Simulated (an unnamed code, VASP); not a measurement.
# Pb (Pb(111) film of 4 layers): VASP beside the unnamed code

Aim: how closely do two programs agree when they are given the same cell, functional and k mesh? The cell is taken from a series of runs on this material, whose earlier steps may have relaxed, scaled, displaced or heated it; both programs get it as it stands.

Method: plane waves, with VASP 6.6.1 beside it; PBE, in the unnamed code.

### Step 1. Set-up

The cell holds 4 atoms: 4 Pb. Cell: a = 3.515 Å, b = 3.515 Å, c = 40.947 Å, α = 90.0°, β = 90.0°, γ = 120.0°. It derives from Pb. Vacuum lies along c.

### Step 2. The unnamed code: zone-centre phonons, PBE

The unnamed code runs on its PAW soft_1 files.

Second derivatives magnify differences that forces hide, and they need a tight electronic threshold.

input.yaml reads:

```yaml
crystal:
  lattice:
    - [3.5146055303, 0.0, 0.0]
    - [-1.7573027651, 3.0437376735, 0.0]
    - [0.0, 0.0, 40.9473019119]
  atoms:
    - { symbol: Pb, position: [0.0, 0.0, 0.1339059504] }
    - { symbol: Pb, position: [0.3333333333, 0.6666666667, 0.2017504369] }
    - { symbol: Pb, position: [0.6666666667, 0.3333333333, 0.2762700696] }
    - { symbol: Pb, position: [0.0, 0.0, 0.3441145561] }
  periodic: [true, true, false]
kpoints:
  mp_grid: { grid: [6, 6, 1] }
hamiltonian:
  xc: pbe
  pseudopotentials: { kind: paw, paw: { folder: soft_1 } }
scf:
  occupations: { method: methfessel_paxton, width: 0.2 }
output:
  eigenvalues: true
phonons:
  method: dfpt
  qmesh: [2, 2, 1]
  temperatures: { t_max: 1000, t_step: 50 }
  qpath:
    path:
      - [0.0, 0.0, 0.0]
      - [0.5, 0.0, 0.0]
      - [0.33333333, 0.33333333, 0.0]
      - [0.0, 0.0, 0.0]
    npoints: 10
```

On the command line:

```
$ dft run input.yaml --threads 4 --pin off --max-ram 20480MiB --backend cpu --events-out ev --progress --plain --runs-dir out
```

Numbers of over 12 decimals in the logs are rounded to 6 here.

What it wrote:

```text
Warning: crystal.symmetry: narrowed to the stabiliser of the run's FFT grids — unitary ops 12 → 6. A phonons.method: dfpt run fills in the rows of the dynamical matrix that it does not solve by its symmetry operations, which is exact only for operations that map its FFT grids onto themselves: filled in by any other, the frequencies could depend on the order in which like atoms are typed, or, by more than the grids' own error, on where the crystal sits among the grids' points. Excluded: 6 operations. The run can therefore solve more perturbations, solve them on more k-points, or both, and cost more. [rest of the remark cut]
Engine: dft, aarch64-unknown-linux-gnu
Pseudopotentials: kind: paw
Pseudopotential: Pb, paw, valence charge 14, recommended cutoff 420 eV (normal), soft_1/Pb.paw
Functional definition: PBE
  parameter kappa = 0.804
  parameter beta = 0.066725
  exchange = pbe_x(kappa = kappa, mu = beta*pi^2/3)
  correlation = pbe_c(beta = beta)
Crystal: 4 atoms, lattice volume = 438.035 Å³
Basis set: ecut = 420 eV, 8531 PW (Γ), exchange–correlation on 48×48×576 points (8 copies of the dense FFT grid, shifted against one another)
Bands: 34, of which v1, the nominal top of the filled ones, is band 28 counted from 1 (27 counted from 0)
Symmetry: 12 space group operations
k-points: 7 of 36 (irreducible under 6 space group operations, time reversal used)
Non-local potential: Pb, projectors of the file, l = 0: 2, l = 1: 2, l = 2: 2, l = 3: 1
PAW form: soft (Blöchl's): semilocal exchange-correlation on the pseudo side does not see the compensation charge
PAW one-centre angular grid: Pb, 590 points (default); XC on 64 Gauss nodes
Initial density: superposition of atomic densities (neutral atoms: chi_scale 0, normalization atom)
Initial wavefunctions: pseudopotential atomic-orbital guess
Functional: x = pbe(κ = 0.804, μ = 0.219515), c = pbe(β = 0.066725)
iter 1 solved again at ethr=1.19e-3 eV; its pass at ethr=3.10e-3 eV (dr2=6.64e-1 eV) is discarded
SCF iter   1: F=—  HF=-47634.973748 eV  |F-HF|=—  |Δ(HF+E_count)|=         —  Δρ=4.72e-3  dr2=6.86e-1  ethr=1.19e-3  ⟨swp⟩=1.0  Hψ=1824  notcnv=0
preconditioner: auto → LDOS  [insulator: Δε(μ)=0.277 eV  Ē_g=15.754 eV  σ=0.200 eV  W_gap=0.92  n_scr=24 (ndim 8)  ℏωp=13.3 eV  f_vac=0.674  D(μ)=1.68/eV (n_scr^D=10)  ε∞_Penn≈1.7  β→1.0]
SCF iter   2: F=—  HF=-47634.903020 eV  |F-HF|=—  |Δ(HF+E_count)|=   7.07e-2  S|Δr|=    0.00e0  Δρ=3.30e-3  dr2=1.93e-1  ethr=1.19e-3  ⟨swp⟩=3.9  Hψ=559  notcnv=0  defer=3
SCF iter   3: F=—  HF=-47634.884144 eV  |F-HF|=—  |Δ(HF+E_count)|=   1.89e-2  S|Δr|=    0.00e0  Δρ=1.04e-3  dr2=1.04e-2  ethr=3.45e-4  ⟨swp⟩=2.9  Hψ=523  notcnv=0  defer=3
SCF iter   4: F=—  HF=-47634.882134 eV  |F-HF|=—  |Δ(HF+E_count)|=   2.01e-3  S|Δr|=    0.00e0  Δρ=3.92e-4  dr2=9.77e-4  ethr=1.85e-5  ⟨swp⟩=3.1  Hψ=617  notcnv=0  defer=3
SCF iter   5: F=—  HF=-47634.882099 eV  |F-HF|=—  |Δ(HF+E_count)|=   3.52e-5  S|Δr|=    0.00e0  Δρ=1.16e-4  dr2=6.97e-5  ethr=1.75e-6  ⟨swp⟩=2.6  Hψ=493  notcnv=0  defer=3
SCF iter   6: F=—  HF=-47634.882100 eV  |F-HF|=—  |Δ(HF+E_count)|=   1.19e-6  S|Δr|=    0.00e0  Δρ=2.26e-5  dr2=3.33e-6  ethr=1.25e-7  ⟨swp⟩=3.3  Hψ=544  notcnv=0  defer=3
SCF iter   7: F=—  HF=-47634.882214 eV  |F-HF|=—  |Δ(HF+E_count)|=   1.14e-4  S|Δr|=    0.00e0  Δρ=6.45e-6  dr2=2.35e-7  ethr=5.95e-9  ⟨swp⟩=3.7  Hψ=585  notcnv=0  defer=3
SCF iter   8: F=—  HF=-47634.882214 eV  |F-HF|=—  |Δ(HF+E_count)|=   1.38e-7  S|Δr|=    0.00e0  Δρ=1.93e-6  dr2=2.72e-8  ethr=4.19e-10  ⟨swp⟩=3.6  Hψ=593  notcnv=0  defer=3
SCF iter   9: F=—  HF=-47634.882214 eV  |F-HF|=—  |Δ(HF+E_count)|=   1.45e-8  S|Δr|=    0.00e0  Δρ=4.23e-7  dr2=8.69e-10  ethr=4.85e-11  ⟨swp⟩=3.4  Hψ=523  notcnv=0  defer=3
SCF iter  10: F=—  HF=-47634.882214 eV  |F-HF|=—  |Δ(HF+E_count)|=   5.52e-9  S|Δr|=    0.00e0  Δρ=1.07e-7  dr2=5.41e-11  ethr=1.55e-12  ⟨swp⟩=3.4  Hψ=581  notcnv=0  defer=3
SCF iter  11: F=-47634.882214 eV  HF=-47634.882214 eV  |F-HF|=4.37e-11  |Δ(HF+E_count)|=  5.68e-10  S|Δr|=    0.00e0  Δρ=2.15e-8  dr2=2.93e-12  ethr=1.00e-12  ⟨swp⟩=16.7  Hψ=1986  notcnv=0
SCF 1 converged in 11 iterations: F = -47634.882214 eV  dr2 = 2.93e-12
  greatest PAW one-centre occupation: 0.978 electrons in one spin orbital (limit 2), on the Pb atom at site 2 (counted from 0), in its partial waves of l = 2
phonons: the bands overlap, so this run is a metal and interpolates without the dipole-dipole term. If the crystal is really an insulator or semiconductor, its LO-TO splitting is missing
NSCF: frozen V_eff on 7 k-points
NSCF: frozen V_eff on 13 k-points
DFPT response loops at q = (0, 0, 0) (fractional): preconditioner auto → none (partly filled bands, converged f_vac=0.680); β = 0.50; Broyden in place of MSR1
NSCF: frozen V_eff on 26 k-points
DFPT response loops at q = (0, -0.5, 0) (fractional): mixed as the last ones told, above
SCF converged after 11 iterations
Stability not checked: this state was not tested for a lower state beside it, because cold or Methfessel-Paxton smearing, or corrected tetrahedra, fill the levels in a way that the test cannot read (fill_not_monotonic; see scf.lower_state_search)
Free energy (F): -47634.882214 eV
Harris-Foulkes:  -47634.882214 eV  (|F-HF|=4.37e-11)
Internal energy: -47634.888179 eV  (E = F + TS)
E sigma→0 (E₀):  -47634.883705 eV
Entropy (-TS):   0.005965 eV (1.491 meV/atom)
Fermi energy:    -3.852296 eV
Step filling:    the computed levels leave a gap of 0.2378 eV = 1.2 smearing widths at the electron count; against every level under it full and every level over it empty, smearing changes F+E_penalty+E_count by +7.448 meV and its σ→0 estimate by +5.957 meV
--- Per-component energies (eV) ---
  E_band       = -974.484587
  E_kinetic    = 1170.999550
  E_local      = -175737.376195  (includes V_loc(G=0)·N_el)
  E_nonlocal   = 1220.541268
  E_hartree    = 87000.051368
  E_xc         = -821.926583
  E_vxc        = -550.170408  (∫ρ·V_xc dr)
  E_paw        = -41572.612742  (= ΣΔE_a)
  E_vpaw       = -1078.581477  (= ΣTr[D̂ρ^β])
  E_aug_tail   = -0.000033  (compensation charges beyond the density's cutoff)
  E_ewald      = 81105.435188
  E_smearing   = 0.005965  (= −TS)
  E_closure    = 0.000000  (closes the sum)
  Σ components = -47634.882214   (vs F -47634.882214, Δ=0.00e0)
--- Band table (eV; the first three rows and the last of 7) ---
  k-point 0: bands = [... 24 lower, -7.1988, -5.4125, -2.7872, -0.9042 (-0.9051°), -0.1410 (-0.1756°), 0.3798, 0.9593, 1.4243, ... 2 higher]
  k-point 1: bands = [... 24 lower, -6.6890, -4.9909, -2.6767, -1.5079 (-1.5079°), -1.2723 (-1.2723°), -0.5261 (-0.5266°), -0.0754 (-0.0765°), 0.2553 (0.2330°), ... 2 higher]
  k-point 2: bands = [... 24 lower, -5.8846, -5.6398, -5.1571, -4.3945, -3.7423, -2.8978, -1.2097, -0.9441, ... 2 higher]
  k-point 6: bands = [... 24 lower, -6.1416, -6.1416, -5.8657, -5.3234, -5.3234, -4.8553, -4.1143, -4.1143, ... 2 higher]
  ° read free of the cell's end (the report's vacuum.weakly_bound_levels)
--- Phonons (Γ-DFPT): 8 representative perturbations + reference (Σ response iterations 30) ---
  ASR residual: 1.515e-4 → 0.000e0 eV/Å²; symmetrization residual: 5.342e-5 eV/Å²
  The last average, over the group as it would stand without the narrowing to the FFT grids, took up to 6.047e-5 eV/Å² of the zone centre's force constants
  ASR residual per site (eV/Å²): 1.42e-4 1.29e-4 1.39e-4 1.51e-4
  Γ frequencies (cm⁻¹): 0.00 0.00 0.00 14.11 14.11 24.56 29.20 29.20 35.21 35.21 53.83 76.65
--- Phonons (arbitrary-q DFPT): 2 irreducible q on the 2×2×1 mesh ---
  q = [0.0000, 0.0000, 0.0000] (star 1, of the zone-centre solve; hermiticity 5.00e-5, symmetrization 4.64e-11, taken by the last average 2.83e-5): -0.00 -0.00 0.00 14.11 14.11 24.56 29.20 29.20 35.21 35.21 53.83 76.65
  q = [0.0000, -0.5000, 0.0000] (star 3, 12 solved perturbations on 13 of 36 k-point pairs; hermiticity 2.86e-5, symmetrization 9.29e-6, taken by the last average 4.49e-5): 30.71 30.97 34.41 35.41 39.92 44.11 45.28 49.85 62.09 66.97 75.23 79.59
  sum rule: each row above includes the acoustic sum rule's correction from the zone centre's row sums; it moved no ω² by more than (0.45 cm⁻¹)²
  mesh force constants: q→R imaginary residual 2.14e-17; ASR residual 1.515e-4 → 0.000e0 eV/Å²; symmetrization residual 1.443e-15 eV/Å²
  interpolated dispersion: 31 rows × 12 modes
  density of states and harmonic sums: on the 20×20×1 q-mesh, interpolated from the force constants of a 2×2×1 supercell (no non-analytic term)
  largest difference from the sums on the solved wave vectors: F 1.95e-1 eV, S 2.59e-4 and C_V 6.40e-5 eV/K
  zero-point energy: 0.033907 eV/cell   skipped modes (ω ≤ 0): 3   left out of the sums: 6.25e-4 of the cell's modes: C_V's classical limit lies that fraction below 3 k_B per atom; for a crystal, a wire or a layer, F and S can be off by more, and a phonons.interpolated_qmesh denser along its periods is the remedy for the sampling
```

It took 2 min on 4 threads of Arm Neoverse V1, shared host; peak memory 1.5 GiB.

(Part 1 of 3 ends here.)

[Lines on the potential files, build, host, timing and source positions are cut from VASP's logs without a mark.]

[Logs are printed without paths, hosts, clocks, repeated set-up lines and the standing remarks that a program may print on its own settings, such as how far it seeks lower states.]

[Hosts, paths, dates, database ids (printed as entryN), source tags and the programs' standing remarks are cut or masked in the printed files.]

[VASP runs that did not converge can be left out without a line of their own.]
